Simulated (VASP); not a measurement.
Here is a VASP 6.6.1 calculation.

File INCAR:

```
ALGO = Normal
EDIFF = 1E-7
EDIFFG = -0.01
ENCUT = 600
GGA = PE
IBRION = 2
ISIF = 3
ISMEAR = 0
LASPH = T
LCHARG = F
LREAL = F
LWAVE = F
NELM = 80
NSW = 100
PREC = Accurate
SIGMA = 0.1
```

The input KPOINTS:

```
k-points
0
Gamma
  10 10 4
```

The input POSCAR:

```
Sb5Se
1.0
    3.6778318589      0.0000000000      0.0000000000
    0.0000000000      3.6778318589      0.0000000000
    0.0000000000      0.0000000000     11.6319851227
Sb Se
5 1
Direct
    0.5000000000      0.5000000000      0.3301902495
    0.5000000000      0.5000000000      0.6698097505
    0.0000000000      0.0000000000      0.1510133050
    0.0000000000      0.0000000000      0.8489866950
    0.0000000000      0.0000000000      0.5000000000
    0.5000000000      0.5000000000      0.0000000000
```

Potentials or basis: VASP PAW PBE potentials, release 64 (Sb, Se).

The run is started by

```sh
$ cat potpaw_PBE.64/Sb/POTCAR potpaw_PBE.64/Se/POTCAR > POTCAR
$ mpirun -np 1 vasp_std > vasp.out
```

Q: Estimate the relaxed cell.

A: a = 3.741 Å, b = 3.741 Å, c = 11.232 Å, α = 90.00°, β = 90.00°, γ = 90.00°.

Q: What does it give for the space group after relaxing (to 0.1 Å)?

A: P4/mmm (No. 123).

Q: Predict the relaxed volume.

A: 26.20 Å³/atom.

Final structure:
```xyz
6
Lattice="3.7410 0.0000 0.0000 0.0000 3.7410 0.0000 0.0000 0.0000 11.2324" Properties=species:S:1:pos:R:3 pbc="T T T"
Sb    1.8705    1.8705    3.6507
Sb    1.8705    1.8705    7.5817
Sb    0.0000    0.0000    1.7905
Sb    0.0000    0.0000    9.4419
Sb    0.0000    0.0000    5.6162
Se    1.8705    1.8705    0.0000
```

Caveat: the highest band isn't always empty, so the run may have too few bands.

Run time: the PBE cell relaxation behind this (6 atoms in its input) took 12 min (wall time) on one MPI rank of Intel Xeon 6975P-C (Granite Rapids). The host was shared with other jobs, which can slow a run.

A closer look at the VASP input:

The output of the VASP run above holds a warning:

```
Your highest band is occupied at some k-points! Unless you are
performing a calculation for an insulator or semiconductor, without
unoccupied bands, you have included TOO FEW BANDS!! Please increase
the parameter NBANDS in file INCAR to ensure that the highest band
is unoccupied at all k-points. It is always recommended to include
a few unoccupied bands to accelerate the convergence of
molecular-dynamics runs (even for insulators or semiconductors),
since the presence of unoccupied bands improves wavefunction
prediction and helps to suppress 'band-crossings'.
```

With 19 bands the highest one wasn't always empty. A run without an empty band can't tell whether further states should be occupied, and if they should, its results are off.

So the calculation was run again with this line in the INCAR, and nothing else changed:

```
NBANDS = 27
```

The warning no longer appears.

|  | first run | second run |
| --- | --- | --- |
| relaxed volume per atom (Å³) | 26.20 | 26.18 |
| relaxed length of the first cell vector (Å) | 3.741 | 3.740 |
| relaxed length of the third cell vector (Å) | 11.232 | 11.230 |

Here the values hardly move, which could only be known by checking.

Both runs used VASP 6.6.1, the later one in a build with local bug fixes. The second took 24 min on one core of an Intel Xeon 6975P-C, on a shared host.
